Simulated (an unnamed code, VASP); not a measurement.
# As in two plane-wave programs, part 2 of 2

Aim: how closely do two programs agree when they are given the same cell, functional and k mesh? The cell is taken from a series of runs on this material, whose earlier steps may have relaxed, scaled, displaced or heated it; both programs get it as it stands.

VASP 6.6.1 and the unnamed code.

So far: Set-up; VASP: zone-centre phonons, PBE.

## (3) the unnamed code: zone-centre phonons, PBE

Level of this step: the unnamed code beside VASP: Kohn-Sham DFT, plane waves, PBE (unnamed code).

The unnamed code runs on its PAW soft_1 files.

The same cell, functional and mesh now go to the unnamed code, which takes its cutoff from its data sets.

Contents of input.yaml:

```yaml
crystal:
  lattice:
    - [3.786550677, 0.0, 0.0]
    - [-1.8932753385, 3.2792490789, 0.0]
    - [0.0, 0.0, 26.58]
  atoms:
    - { symbol: As, position: [0.3333333333, 0.6666666667, 0.4015231746] }
    - { symbol: As, position: [0.6666666667, 0.3333333333, 0.3509222731] }
  periodic: [true, true, false]
kpoints:
  mp_grid: { grid: [9, 9, 1] }
hamiltonian:
  xc: pbe
  pseudopotentials: { kind: paw, paw: { folder: soft_1 } }
scf:
  occupations: { method: fixed }
output:
  eigenvalues: true
phonons:
  method: dfpt
```

On the command line:

```console
$ dft run input.yaml --threads 4 --pin off --max-ram 16384MiB --backend cpu --events-out ev --progress --plain --runs-dir out
```

Numbers of over 12 decimals in the logs are rounded to 6 here.

Output:

```text
Warning: crystal.symmetry: narrowed to the stabiliser of the run's FFT grids — unitary ops 12 → 6. A phonons.method: dfpt run fills in the rows of the dynamical matrix that it does not solve by its symmetry operations, which is exact only for operations that map its FFT grids onto themselves: filled in by any other, the frequencies could depend on the order in which like atoms are typed, or, by more than the grids' own error, on where the crystal sits among the grids' points. Excluded: 6 operations. The run can therefore solve more perturbations, solve them on more k-points, or both, and cost more. [rest of the remark cut]
Engine: dft, x86_64-unknown-linux-gnu
Pseudopotentials: kind: paw
Pseudopotential: As, paw, valence charge 15, recommended cutoff 420 eV (normal), soft_1/As.paw
Functional definition: PBE
  parameter kappa = 0.804
  parameter beta = 0.066725
  exchange = pbe_x(kappa = kappa, mu = beta*pi^2/3)
  correlation = pbe_c(beta = beta)
Crystal: 2 atoms, lattice volume = 330.045 Å³
Basis set: ecut = 420 eV, 6473 PW (Γ), exchange–correlation on 54×54×360 points (8 copies of the dense FFT grid, shifted against one another)
Bands: 19, of which v1, the nominal top of the filled ones, is band 15 counted from 1 (14 counted from 0)
Symmetry: 12 space group operations
k-points: 25 of 81 (irreducible under 2 space group operations, time reversal used)
Non-local potential: As, projectors of the file, l = 0: 2, l = 1: 2, l = 2: 3, l = 3: 1
PAW form: soft (Blöchl's): semilocal exchange-correlation on the pseudo side does not see the compensation charge
PAW one-centre angular grid: As, 590 points (default); XC on 64 Gauss nodes
Initial density: superposition of atomic densities (neutral atoms: chi_scale 0, normalization atom)
Initial wavefunctions: pseudopotential atomic-orbital guess
Functional: x = pbe(κ = 0.804, μ = 0.219515), c = pbe(β = 0.066725)
iter 1 solved again at ethr=9.00e-4 eV; its pass at ethr=3.10e-3 eV (dr2=2.70e-1 eV) is discarded
SCF iter   1: F=—  HF=-9712.222353 eV  |F-HF|=—  |Δ(HF+E_count)|=         —  Δρ=1.03e-2  dr2=2.71e-1  ethr=9.00e-4  ⟨swp⟩=2.0  Hψ=2948  notcnv=0  defer=41
preconditioner: auto → none  [insulator: Δε(μ)=1.216 eV  Ē_g=9.200 eV  n_scr=14 (ndim 8)  ℏωp=6.5 eV  f_vac=0.789  ε∞_Penn≈1.5]
SCF iter   2: F=—  HF=-9712.186889 eV  |F-HF|=—  |Δ(HF+E_count)|=   3.55e-2  Δρ=4.85e-3  dr2=5.11e-2  ethr=9.00e-4  ⟨swp⟩=2.4  Hψ=616  notcnv=0  defer=48
SCF iter   3: F=—  HF=-9712.183391 eV  |F-HF|=—  |Δ(HF+E_count)|=   3.50e-3  Δρ=5.14e-4  dr2=3.03e-4  ethr=1.70e-4  ⟨swp⟩=3.0  Hψ=733  notcnv=0  defer=49
SCF iter   4: F=—  HF=-9712.183371 eV  |F-HF|=—  |Δ(HF+E_count)|=   1.94e-5  Δρ=1.22e-4  dr2=2.44e-5  ethr=1.01e-6  ⟨swp⟩=3.0  Hψ=1037  notcnv=0  defer=48
SCF iter   5: F=—  HF=-9712.183357 eV  |F-HF|=—  |Δ(HF+E_count)|=   1.42e-5  Δρ=3.39e-5  dr2=1.94e-6  ethr=8.14e-8  ⟨swp⟩=3.0  Hψ=966  notcnv=0  defer=47
SCF iter   6: F=—  HF=-9712.183363 eV  |F-HF|=—  |Δ(HF+E_count)|=   5.97e-6  Δρ=7.16e-6  dr2=4.54e-7  ethr=6.48e-9  ⟨swp⟩=4.0  Hψ=1014  notcnv=0  defer=45
SCF iter   7: F=—  HF=-9712.183363 eV  |F-HF|=—  |Δ(HF+E_count)|=   1.67e-7  Δρ=1.15e-6  dr2=4.19e-9  ethr=1.51e-9  ⟨swp⟩=2.6  Hψ=630  notcnv=0  defer=44
SCF iter   8: F=—  HF=-9712.183363 eV  |F-HF|=—  |Δ(HF+E_count)|=   2.53e-9  Δρ=3.07e-7  dr2=2.70e-10  ethr=1.40e-11  ⟨swp⟩=3.2  Hψ=988  notcnv=0  defer=45
SCF iter   9: F=-9712.183363 eV  HF=-9712.183363 eV  |F-HF|=0.00e0  |Δ(HF+E_count)|=  2.35e-10  Δρ=5.04e-8  dr2=2.19e-11  ethr=1.00e-12  ⟨swp⟩=18.6  Hψ=4096  notcnv=0
SCF 1 converged in 9 iterations: F = -9712.183363 eV  dr2 = 2.19e-11
  greatest PAW one-centre occupation: 0.999 electrons in one spin orbital (limit 2), on the As atom at site 1 (counted from 0), in its partial waves of l = 2
DFPT response loops at Γ: preconditioner auto → none (the input reference at scf.mixing.eps_inf says where Resta's filter doesn't serve); β = 0.50; Broyden in place of MSR1
SCF converged after 9 iterations
Free energy (F): -9712.183363 eV
Harris-Foulkes:  -9712.183363 eV  (|F-HF|=0.00e0)
Internal energy: -9712.183363 eV  (E = F + TS)
E sigma→0 (E₀):  -9712.183363 eV
Fermi energy:    -5.507928 eV
--- Per-component energies (eV) ---
  E_band       = -915.387493
  E_kinetic    = 190.164506
  E_local      = -41568.041301  (includes V_loc(G=0)·N_el)
  E_nonlocal   = -786.125004
  E_hartree    = 20808.681515
  E_xc         = -138.459380
  E_vxc        = -144.171458  (∫ρ·V_xc dr)
  E_paw        = -4026.738138  (= ΣΔE_a)
  E_vpaw       = -224.576793  (= ΣTr[D̂ρ^β])
  E_aug_tail   = -0.000010  (compensation charges beyond the density's cutoff)
  E_ewald      = 15808.334449
  E_smearing   = -0.000000  (= −TS)
  E_closure    = -0.000000  (closes the sum)
  Σ components = -9712.183363   (vs F -9712.183363, Δ=0.00e0)
--- Band table (eV; the first three rows and the last of 25) ---
  k-point 0: bands = [... 11 lower, -12.3809, -5.8588, -5.8588, -5.5460, -4.3229, -2.3727, -2.3727, -0.4737]
  k-point 1: bands = [... 11 lower, -12.4306, -6.9737, -6.1363, -5.5162, -3.4836, -2.4622, -2.0623, -0.2967]
  k-point 2: bands = [... 11 lower, -12.7093, -8.1731, -6.6769, -5.5797, -3.7533, -1.6404, -1.5356, 0.1450]
  k-point 24: bands = [... 11 lower, -13.7824, -8.5451, -8.2159, -6.0943, -2.4004, -2.2548, -1.2457, 1.2571]
--- Phonons (Γ-DFPT): 4 representative perturbations + reference, on 25 of 81 k-points (Σ response iterations 18) ---
  ASR residual: 1.830e-5 → 0.000e0 eV/Å²; symmetrization residual: 2.568e-5 eV/Å²
  The last average, over the group as it would stand without the narrowing to the FFT grids, took up to 3.553e-15 eV/Å² of the zone centre's force constants
  ASR residual per site (eV/Å²): 1.61e-5 1.83e-5
  Γ frequencies (cm⁻¹): 0.00 0.00 0.00 216.48 216.48 284.19
  non-analytic LO–TO correction: not included (Born effective charges unavailable; polar crystals: no LO–TO splitting at Γ)
```

Run time: 16 s. Hardware: 4 threads of Intel Xeon Platinum 8488C (Sapphire Rapids), shared host; peak memory 1 GiB.

Reading the cycles: dr2 is the Hartree energy of the density residual (eV), the measure of convergence; HF is the Harris–Foulkes estimate of the energy, which meets the free energy F at convergence.

## (4) Differences

Known differences besides the potentials themselves: fixed occupations in the unnamed code, narrow Gaussian smearing in VASP; the unnamed code cuts the interaction across the vacuum, VASP repeats the sheet with a dipole correction (LDIPOL); the data sets hold 30 valence electrons in the unnamed code (on its PAW soft_1 files) and 10 in VASP; the cutoff is 420 eV in the unnamed code and 500 eV in VASP. Total energies have different zeros and are not compared.

Both answers:

```
                  quantity  unnamed  VASP  difference
optical mode 1 to 2 (cm⁻¹)   216.5  218.8     -1.07 %
     optical mode 3 (cm⁻¹)   284.2  286.7     -0.89 %
```

Modes are paired by rising frequency, not by their patterns, so a pair may set unlike modes beside each other; they are those without the splitting of longitudinal modes. Where the cell holds vacuum, a pressure given here is an average over it and none of the material.

## (5) Outcome

```json
{
 "r.m.s. difference of the optical zone-centre modes, each program's sorted by frequency (zone-centre phonons, PBE)": "2.4 cm⁻¹",
 "difference in optical mode 1 to 2 (zone-centre phonons, PBE)": "-1.1 %"
}
```

The r.m.s. difference of the optical zone-centre modes, each program's sorted by frequency is 2.4 cm⁻¹ (zone-centre phonons, PBE). The data sets hold unlike numbers of valence electrons (30 in the unnamed code and 10 in VASP), so part of the differences may come from the potentials. Among the rows given in per cent, the largest difference of the zone-centre phonons, PBE pair is in optical mode 1 to 2, -1.1 %. Such differences can come from data sets, numerical settings and the points named under the comparisons, not from the functional's error against experiment.

## A check: the dipole correction in a response run

The run discussed here is from an earlier part, so its input isn't shown above.

The input of VASP's phonon run of As at PBE combines linear response (IBRION = 8) with the dipole correction (LDIPOL). VASP doesn't warn of that, but in this version the combination can spoil the modes that move atoms along the normal.

The rerun leaves the dipole correction out. Changes to INCAR:

```diff
-LDIPOL = .TRUE.
-IDIPOL = 3
-DIPOL = 0.5 0.5 0.376
-LVHAR = .TRUE.
```

The runs of the test:

| run | LDIPOL |
| --- | --- |
| first run | on |
| rerun | off |
| finite displacements | on |

The modes in cm⁻¹, with imaginary ones negative and each column sorted, so that a row need not be the same vibration throughout:

| no. | first run | rerun | finite displacements | unnamed code, unchanged |
| --- | --- | --- | --- | --- |
| 1 | 0.0 | 0.0 | 0.0 | 0.0 |
| 2 | 0.0 | 0.0 | 0.0 | 0.0 |
| 3 | 0.0 | 0.0 | 0.0 | 0.0 |
| 4 | 218.8 | 218.8 | 218.5 | 216.5 |
| 5 | 218.8 | 218.8 | 218.5 | 216.5 |
| 6 | 286.7 | 286.6 | 286.6 | 284.2 |

Finite displacements (IBRION = 6) are an independent check, and do work with the dipole correction. Row by row, the rerun and that check differ by at most 0.4 cm⁻¹. Differences are taken before rounding. The first run was on 2 MPI ranks of Intel Xeon Platinum 8488C (Sapphire Rapids), shared host. The new runs used another build of VASP 6.6.1, on 2 MPI ranks of AMD EPYC (Zen 3) in a virtual machine, shared host.

Row by row, the first run and the rerun differ by at most 0.2 cm⁻¹. Row by row, the rerun and the unnamed code differ by at most 2.5 cm⁻¹. The other numbers above are still those of the first settings.

[Lines on the potential files, build, host, timing and source positions are cut from VASP's logs without a mark.]

[Logs are printed without paths, hosts, clocks, repeated set-up lines and the standing remarks that a program may print on its own settings, such as how far it seeks lower states.]

[Hosts, paths, dates, database ids (printed as entryN), source tags and the programs' standing remarks are cut or masked in the printed files.]

[VASP runs that did not converge can be left out without a line of their own.]
